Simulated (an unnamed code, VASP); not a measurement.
**BaHfS3: VASP beside the unnamed code**

One calculation is typed for both programs; each brings its own data sets. How far apart do they land? The cell is taken from a series of runs on this material, whose earlier steps may have relaxed, scaled, displaced or heated it; both programs get it as it stands.

Calculated with the unnamed code; plane waves, with VASP 6.6.1 beside it; PBEsol.

## 1. Starting point

Symmetry: R3m, No. 160, trigonal system. The conventional cell has a = 7.087 Å, b = 7.087 Å, c = 8.682 Å, α = 90.00°, β = 90.00°, γ = 120.00°. Nearest to Ba lie 12 S at 3.51 to 3.58 Å. Nearest to Hf lie 6 S at 2.50 to 2.51 Å. Nearest to S lie 2 Hf at 2.50 to 2.51 Å and 4 Ba at 3.51 to 3.58 Å. Farther neighbours and most contacts between anions are not listed.

## 2. The unnamed code: G0W0 gap, PBEsol

The unnamed code runs on its default PAW (the set named soft_2) files.

Quasiparticle shifts depend on high empty states and on the cores, so they are the hardest test of two PAW sets.

Contents of input.yaml:

```yaml
crystal:
  lattice:
    - [3.5433758346, 2.0457689919, 2.8941479942]
    - [-3.5433758346, 2.0457689919, 2.8941479942]
    - [0.0, -4.0915379839, 2.8941479942]
  atoms:
    - { symbol: Ba, position: [0.008628, 0.008628, 0.008628] }
    - { symbol: Hf, position: [0.510476, 0.510476, 0.510476] }
    - { symbol: S, position: [0.513143, 0.513143, 0.011417] }
    - { symbol: S, position: [0.513143, 0.011417, 0.513143] }
    - { symbol: S, position: [0.011417, 0.513143, 0.513143] }
kpoints:
  mp_grid: { grid: [2, 2, 2] }
hamiltonian:
  xc: pbesol
scf:
  occupations: { method: fixed }
gw:
  n_empty_bands: 153
  ecut_chi: 141.5
  qp_bands: [v2, c2]
  qp_kpoints: [[0.5, 0.5, 0.5], [0.0, 0.0, 0.0]]
  screening: { model: contour_deformation }
```

Launch:

```sh
dft run input.yaml --threads 4 --pin off --max-ram 5529MiB --backend cpu --events-out ev --progress --plain --runs-dir out
```

Numbers of over 12 decimals in the logs are rounded to 6 here.

Output:

```text
Engine: dft, aarch64-unknown-linux-gnu
Pseudopotentials: kind: paw
Pseudopotential: Ba, paw, valence charge 10, recommended cutoff 420 eV (normal), Ba.paw
Pseudopotential: Hf, paw, valence charge 26, recommended cutoff 420 eV (normal), Hf.paw
Pseudopotential: S, paw, valence charge 6, recommended cutoff 420 eV (normal), S.paw
Functional definition: PBEsol
  exchange = pbesol_x
  correlation = pbesol_c
Crystal: 5 atoms, lattice volume = 125.877 Å³
Basis set: ecut = 420 eV, 2517 PW (Γ)
Bands: 33, of which v1, the nominal top of the filled ones, is band 27 counted from 1 (26 counted from 0)
Symmetry: 6 space group operations
Space group: R3m (ITA 160), of the structure as read, at distance tolerance 5.0e-5 Å
k-points: 4 of 8
Non-local potential: Ba, projectors of the file, l = 0: 3, l = 1: 2, l = 2: 2, l = 3: 2
Non-local potential: Hf, projectors of the file, l = 0: 3, l = 1: 2, l = 2: 2, l = 3: 3
Non-local potential: S, projectors of the file, l = 0: 2, l = 1: 2, l = 2: 2
PAW form: soft (Blöchl's): semilocal exchange-correlation on the pseudo side does not see the compensation charge
PAW frozen core: Ba, regenerated for the run's functional, and the local potential with it (the file was generated under x = pbe(κ = 0.804, μ = 0.219515), c = pbe(β = 0.066725))
PAW frozen core: Hf, regenerated for the run's functional, and the local potential with it (the file was generated under x = pbe(κ = 0.804, μ = 0.219515), c = pbe(β = 0.066725))
PAW frozen core: S, regenerated for the run's functional, and the local potential with it (the file was generated under x = pbe(κ = 0.804, μ = 0.219515), c = pbe(β = 0.066725))
PAW one-centre angular grid: Ba, 194 points (default); XC on 64 Gauss nodes
PAW one-centre angular grid: Hf, 590 points (default); XC on 64 Gauss nodes
PAW one-centre angular grid: S, 110 points (default); XC on 64 Gauss nodes
Initial density: superposition of atomic densities (neutral atoms: chi_scale 0, normalization atom), corrected by the library's trained network
Initial wavefunctions: pseudopotential atomic-orbital guess
Functional: x = pbesol(κ = 0.804, μ = 0.123457), c = pbesol(β = 0.046)
SCF iter   1: F=—  HF=-24123.640132 eV  |F-HF|=—  |Δ(HF+E_count)|=         —  Δρ=3.91e-3  dr2=3.82e-2  ethr=1.77e-3  ⟨swp⟩=4.5  Hψ=465  notcnv=0  defer=9
preconditioner: auto → Resta (q_TF=auto, 2.369 Å⁻¹)  ε∞=4.7  [insulator: Δε(μ)=0.490 eV  Ē_g=11.460 eV  n_scr=26 (ndim 8)  ℏωp=22.0 eV  f_vac=0.009  ε∞_Penn≈4.7]
SCF iter   2: F=—  HF=-24123.631884 eV  |F-HF|=—  |Δ(HF+E_count)|=   8.25e-3  Δρ=1.92e-3  dr2=6.22e-3  ethr=7.07e-5  ⟨swp⟩=3.0  Hψ=227  notcnv=0  defer=14
SCF iter   3: F=—  HF=-24123.630768 eV  |F-HF|=—  |Δ(HF+E_count)|=   1.12e-3  Δρ=6.29e-4  dr2=7.99e-4  ethr=1.15e-5  ⟨swp⟩=2.5  Hψ=224  notcnv=0  defer=15
SCF iter   4: F=—  HF=-24123.630460 eV  |F-HF|=—  |Δ(HF+E_count)|=   3.09e-4  Δρ=3.32e-4  dr2=1.44e-4  ethr=1.48e-6  ⟨swp⟩=2.2  Hψ=247  notcnv=0  defer=15
SCF iter   5: F=—  HF=-24123.630498 eV  |F-HF|=—  |Δ(HF+E_count)|=   3.85e-5  Δρ=7.61e-5  dr2=1.10e-5  ethr=2.67e-7  ⟨swp⟩=2.0  Hψ=208  notcnv=0  defer=7
SCF iter   6: F=—  HF=-24123.630505 eV  |F-HF|=—  |Δ(HF+E_count)|=   7.46e-6  Δρ=2.33e-5  dr2=9.97e-7  ethr=2.04e-8  ⟨swp⟩=2.0  Hψ=224  notcnv=0  defer=6
SCF iter   7: F=-24123.630507 eV  HF=-24123.630507 eV  |F-HF|=2.55e-8  |Δ(HF+E_count)|=   1.13e-6  Δρ=4.86e-6  dr2=4.53e-8  ethr=1.85e-10  ⟨swp⟩=9.0  Hψ=716  notcnv=0
SCF 1 converged in 7 iterations: F = -24123.630507 eV  dr2 = 4.53e-8
  greatest PAW one-centre occupation: 0.998 electrons in one spin orbital (limit 2), on the Hf atom at site 1 (counted from 0), in its partial waves of l = 3
NSCF: frozen V_eff on 4 k-points
G₀W₀ screening: q 1/4
[... further progress lines ...]
NSCF: frozen V_eff on 1 k-points
NSCF: frozen V_eff on 1 k-points
[...]
SCF converged after 7 iterations
Free energy (F): -24123.630507 eV
Harris-Foulkes:  -24123.630507 eV  (|F-HF|=2.55e-8)
Internal energy: -24123.630507 eV  (E = F + TS)
E sigma→0 (E₀):  -24123.630507 eV
Fermi energy:    8.758339 eV
--- Per-component energies (eV) ---
  E_band       = -262.789890
  E_kinetic    = 909.980388
  E_local      = -8563.965364  (includes V_loc(G=0)·N_el)
  E_nonlocal   = -1095.558891
  E_hartree    = 3889.567652
  E_xc         = -753.217494
  E_vxc        = -664.025780  (∫ρ·V_xc dr)
  E_paw        = -13698.669861  (= ΣΔE_a)
  E_vpaw       = 1371.645211  (= ΣTr[D̂ρ^β])
  E_aug_tail   = 0.000002  (compensation charges beyond the density's cutoff)
  E_ewald      = -4813.355310
  E_core_change = 1.588373  (= ΣΔE_core)
  E_smearing   = -0.000000  (= −TS)
  E_closure    = 0.000000  (closes the sum)
  Σ components = -24123.630507   (vs F -24123.630507, Δ=0.00e0)
--- Band table (eV) ---
  k-point 0: bands = [... 23 lower, 7.5240, 8.3443, 8.3496, 8.3496, 9.1265, 9.1265, 9.1308, 11.0940, ... 2 higher]
  k-point 1: bands = [... 23 lower, 6.3365, 6.7927, 7.9141, 7.9180, 9.3257, 11.7887, 11.8035, 11.8080, ... 2 higher]
  k-point 2: bands = [... 23 lower, 6.4866, 7.0387, 7.0393, 8.6625, 11.7924, 11.7932, 11.9504, 11.9913, ... 2 higher]
  k-point 3: bands = [... 23 lower, 5.0862, 8.7574, 8.7574, 8.7583, 12.4417, 12.4417, 12.4418, 12.5828, ... 2 higher]
--- G₀W₀: contour deformation, 8 samples at zero and on the imaginary axis and 1 off it, 8 q-points, 153 empty bands' worth ---
  eigenvalues of the whole cell's RPA ε∞ on this k-mesh (on a slab, of 1 + 4πα/V) = 47.8652, 48.4533, 48.4533; static W/v taken at q = 0 is 0.020723
    ik  band        ε_KS         Σx   Σc(E_QP)       V_xc       Z   E_QP_lin       E_QP  E_QP is
     0    26      8.3496   -19.0823     2.7569   -16.0964  0.7247     8.1178     8.1207  root
     0    27      8.3496   -19.0823     2.7569   -16.0964  0.7247     8.1178     8.1207  root
     0    28      9.1265    -9.2565    -4.2538   -14.0978  0.7426     9.7330     9.7140  root
     0    29      9.1265    -9.2565    -4.2538   -14.0978  0.7426     9.7330     9.7140  root
     3    26      8.7574   -17.9615     2.5358   -15.2524  0.7177     8.5831     8.5842  root
     3    27      8.7583   -17.9621     2.5357   -15.2530  0.7177     8.5840     8.5850  root
     3    28     12.4418    -6.5626    -4.4841   -11.5618  0.7618    12.9700    12.9569  root
     3    29     12.4418    -6.5626    -4.4841   -11.5618  0.7618    12.9700    12.9569  root
```

Elapsed: 14 s, on 4 threads of Arm Neoverse N1, shared host; peak memory 0.65 GiB.

Reading the cycles: dr2 is the Hartree energy of the density residual (eV), the measure of convergence; HF is the Harris–Foulkes estimate of the energy, which meets the free energy F at convergence.

## 3. VASP: G0W0 gap, PBEsol

The same cell, functional and mesh now go to VASP, with its own data sets.

Lines of VASP's logs that name or quote its potential files are left out.

The run reads the wave functions of an earlier VASP run, which isn't shown here.

Contents of INCAR:

```
SYSTEM = BaHfS3
PREC = Accurate
ENCUT = 330
ISMEAR = 0
SIGMA = 0.01
LREAL = .FALSE.
GGA = PS
NBANDS = 173
LASPH = .TRUE.
ALGO = EVGW0
NELMGW = 1
ENCUTGW = 141.5
NOMEGA = 64
PRECFOCK = Fast
NBANDSGW = 28
LWAVE = .FALSE.
LCHARG = .FALSE.
```

Contents of POSCAR:

```
BaHfS3
1.0
    3.5433758346      2.0457689919      2.8941479942
   -3.5433758346      2.0457689919      2.8941479942
    0.0000000000     -4.0915379839      2.8941479942
Ba Hf S
1 1 3
Direct
    0.0086280000      0.0086280000      0.0086280000
    0.5104760000      0.5104760000      0.5104760000
    0.5131430000      0.5131430000      0.0114170000
    0.5131430000      0.0114170000      0.5131430000
    0.0114170000      0.5131430000      0.5131430000
```

Contents of KPOINTS:

```
Automatic mesh
0
Gamma
2 2 2
0 0 0
```

Potentials, in the order of the species: Ba_sv_GW, Hf_sv_GW and S_GW (PBE family, release 64).

Launch:

```sh
export OMP_NUM_THREADS=4
mpirun -np 1 vasp_std
```

Output:

```text
[banner, memory and clock lines left out]
running    1 mpi-ranks, on    1 nodes
 distrk:  each k-point on    1 cores,    1 groups
 distr:  one band on    1 cores,    1 groups
 Offloading initialized ...    1 GPUs detected
 POSCAR found type information on POSCAR BaHfS
 POSCAR found :  3 types and       5 ions
|                                                                             |
|               ----> ADVICE to this user running VASP <----                  |
|                                                                             |
|     You enforced a specific xc type in the INCAR file but a different       |
|     [... a line on the potential file left out ...]
|     I HOPE YOU KNOW WHAT YOU ARE DOING!                                     |
|                                                                             |

|                                                                             |
|           W    W    AA    RRRRR   N    N  II  N    N   GGGG   !!!           |
|           W    W   A  A   R    R  NN   N  II  NN   N  G    G  !!!           |
|           W    W  A    A  R    R  N N  N  II  N N  N  G       !!!           |
|           W WW W  AAAAAA  RRRRR   N  N N  II  N  N N  G  GGG   !            |
|           WW  WW  A    A  R   R   N   NN  II  N   NN  G    G                |
|           W    W  A    A  R    R  N    N  II  N    N   GGGG   !!!           |
|                                                                             |
|     The default for ENCUTGWSOFT is different in this version of VASP.       |
|     please manually set ENCUTGWSOFT =141.5 in the INCAR file.               |
|                                                                             |

 LDA part: xc-table for (Slater+PW92), standard interpolation
 found WAVECAR, reading the header
 POSCAR, INCAR and KPOINTS ok, starting setup
 FFT: planning ... GRIDC
 FFT: planning ... GRID_SOFT
 FFT: planning ... GRID
 reading WAVECAR
 the WAVECAR file was read successfully
 initial charge from wavefunction

 The Fermi energy was updated, please check that it is located mid-gap
 values below the HOMO (VB) or above the LUMO (CB) will cause erroneous energies
 E-fermi :   5.1498

 calculate exact exchange contribution
 the WAVEDER file was read successfully
|                                                                             |
|           W    W    AA    RRRRR   N    N  II  N    N   GGGG   !!!           |
|           W    W   A  A   R    R  NN   N  II  NN   N  G    G  !!!           |
|           W    W  A    A  R    R  N N  N  II  N N  N  G       !!!           |
|           W WW W  AAAAAA  RRRRR   N  N N  II  N  N N  G  GGG   !            |
|           WW  WW  A    A  R   R   N   NN  II  N   NN  G    G                |
|           W    W  A    A  R    R  N    N  II  N    N   GGGG   !!!           |
|                                                                             |
|     Automatic setting of frequency mesh for GW failed. Frequency mesh       |
|     properly not suitable for determining QP energies. Consider             |
|     increasing number of kpoints.                                           |
|                                                                             |

energies w=
    0.000    0.000    0.704    0.000    1.405    0.000    2.104    0.000
    2.798    0.000    3.486    0.000    4.167    0.000    4.840    0.000
    5.504    0.000    6.159    0.000    6.806    0.000    7.443    0.000
    8.071    0.000    8.691    0.000    9.303    0.000    9.908    0.000
   10.507    0.000   11.100    0.000   11.689    0.000   12.275    0.000
   12.859    0.000   13.443    0.000   14.026    0.000   14.612    0.000
   15.202    0.000   15.796    0.000   16.397    0.000   17.007    0.000
   17.627    0.000   18.260    0.000   18.907    0.000   19.572    0.000
   20.257    0.000   20.965    0.000   21.699    0.000   22.464    0.000
   23.264    0.000   24.103    0.000   24.986    0.000   25.922    0.000
   26.917    0.000   27.979    0.000   29.119    0.000   30.350    0.000
   31.685    0.000   33.143    0.000   34.746    0.000   36.519    0.000
   38.494    0.000   40.714    0.000   43.231    0.000   46.113    0.000
   49.448    0.000   53.359    0.000   58.010    0.000   63.635    0.000
   70.577    0.000   79.355    0.000   90.801    0.000  106.332    0.000
  128.574    0.000  163.011    0.000  223.306    0.000  355.661    0.000
 responsefunction array rank=     500
 LDA part: xc-table for (Slater+PW92), standard interpolation

 allocating  64 responsefunctions rank=   500
 shmem allocating  64 responsefunctions rank=   500
 response function shared by NCSHMEM nodes    1
 Doing            64  frequencies on each core in blocks of            64
NQ=   1    0.0000    0.0000    0.0000,
|.........|.........|.........|.........|.........|.........|.........|.........
 performed         87000 updates of chi_q(r,r)
 total number of BLAS operations        149.13 Gflops
NQ=   2    0.5000    0.0000    0.0000,
|.........|.........|.........|.........|.........|.........|.........|.........
 performed        203000 updates of chi_q(r,r)
 total number of BLAS operations        366.16 Gflops
NQ=   3    0.5000    0.5000    0.0000,
|.........|.........|.........|.........|.........|.........|.........|.........
 performed        319000 updates of chi_q(r,r)
 total number of BLAS operations        599.72 Gflops
NQ=   4    0.5000    0.5000    0.5000,
|.........|.........|.........|.........|.........|.........|.........|.........
 performed        406000 updates of chi_q(r,r)
 total number of BLAS operations        761.39 Gflops
 resolving degeneracies of screened two electron integrals

 calculate QP shifts <psi_nk| G(iteration)W_0 |psi_nk>: iteration 1
 entering main loop
```

## Going back to the frequency grid

Before these numbers are used, one warning in the log of VASP's run of step 3 needs an answer:

```text
 -----------------------------------------------------------------------------
|                                                                             |
|           W    W    AA    RRRRR   N    N  II  N    N   GGGG   !!!           |
|           W    W   A  A   R    R  NN   N  II  NN   N  G    G  !!!           |
|           W    W  A    A  R    R  N N  N  II  N N  N  G       !!!           |
|           W WW W  AAAAAA  RRRRR   N  N N  II  N  N N  G  GGG   !            |
|           WW  WW  A    A  R   R   N   NN  II  N   NN  G    G                |
|           W    W  A    A  R    R  N    N  II  N    N   GGGG   !!!           |
|                                                                             |
|     Automatic setting of frequency mesh for GW failed. Frequency mesh       |
|     properly not suitable for determining QP energies. Consider             |
|     increasing number of kpoints.                                           |
|                                                                             |
 -----------------------------------------------------------------------------
```

NOMEGA = 64 has to cover frequencies up to 356 eV, and near 10 eV its points are 0.60 eV apart. Its first step, 0.70 eV, is too large beside a starting gap of 0.36 eV. The warning suggests more k points, but the grid itself can be refined on the same mesh. A coarse grid also brings a wide broadening, because the default CSHIFT goes as OMEGAMAX/NOMEGA, and that shifts the quasiparticle levels.

The cure is more frequencies, with the end of the grid's dense part (OMEGAMAX) set by hand. CSHIFT is fixed as well, or the broadening would change with every grid. After a fresh ground state and empty bands, the GW step runs with these changes:

```diff
-NBANDS = 173
+NBANDS = 176
-NOMEGA = 64
+NOMEGA = 768
+MAXMEM = 1400
+OMEGAMAX = 30
+CSHIFT = 0.2
```

MAXMEM only caps each rank's memory. NBANDS is rounded up to a multiple of the ranks. Started by `mpirun -np 16 vasp_std`, it gives these band edges in OUTCAR:

```text
 k-point   4 :       0.5000    0.5000    0.5000
  band No.  KS-energies  QP-energies   sigma(KS)   V_xc(KS)     V^pw_x(r,r')   Z            occupation Imag(sigma)
    ...
     20       4.9680       4.7941     -13.3615     -13.1183     -15.8235       0.7152       2.0000       0.0524
    ...
 k-point   1 :       0.0000    0.0000    0.0000
  band No.  KS-energies  QP-energies   sigma(KS)   V_xc(KS)     V^pw_x(r,r')   Z            occupation Imag(sigma)
    ...
     21       5.3310       5.9101     -11.0768     -11.8593      -7.0129       0.7401       0.0000      -0.0539
```

One finer run alone wouldn't show convergence, so it is part of a series:

| run | NOMEGA | OMEGAMAX (eV) | CSHIFT (eV) | spacing near 10 eV (eV) | grid warning | gap (eV) |
| --- | --- | --- | --- | --- | --- | --- |
| first run | 64 | default | default | 0.60 | yes | 1.315 |
| the same again | 64 | default | default | 0.60 | yes | 1.310 |
| test | 192 | 30 | 0.4 | 0.13 | no | 1.159 |
| test | 192 | 30 | 0.2 | 0.13 | no | 1.142 |
| test | 384 | 30 | 0.2 | 0.14 | no | 1.122 |
| rerun | 768 | 30 | 0.2 | 0.08 | no | 1.116 |
| test | 768 | 30 | 0.1 | 0.08 | no | 1.114 |

Doubling the grid from 384 to 768 points moves the gap by 6 meV, and the warning is gone. Halving the broadening from 0.4 to 0.2 eV moves it by 17 meV, and halving it again by 2 meV. That leaves about 0.02 eV of doubt from the frequency integration. The first run was on 1 × NVIDIA H100 80GB HBM3 (shared with other runs) with 1 MPI rank × 4 threads of AMD EPYC 7R13 (Zen 3), shared host. The new runs used another build of VASP 6.6.1, on 16 MPI ranks of AMD EPYC (Zen 4) in a virtual machine, shared host.

The quasiparticle gap on this mesh is 1.12 eV, not 1.32 eV: the first grid put it 0.20 eV (18 %) too high. The smallest direct gap goes from 1.79 to 1.59 eV. Anything else that rests on VASP's first quasiparticle levels still carries the first grid's error. Convergence in the bands, the response cutoff and the k mesh is a separate matter, which this test doesn't settle.

(Part 1 of 2 ends here.)

[Lines on the potential files, build, host, timing and source positions are cut from VASP's logs without a mark.]

[Logs are printed without paths, hosts, clocks, repeated set-up lines and the standing remarks that a program may print on its own settings, such as how far it seeks lower states.]

[Hosts, paths, dates, database ids (printed as entryN), source tags and the programs' standing remarks are cut or masked in the printed files.]

[VASP runs that did not converge can be left out without a line of their own.]
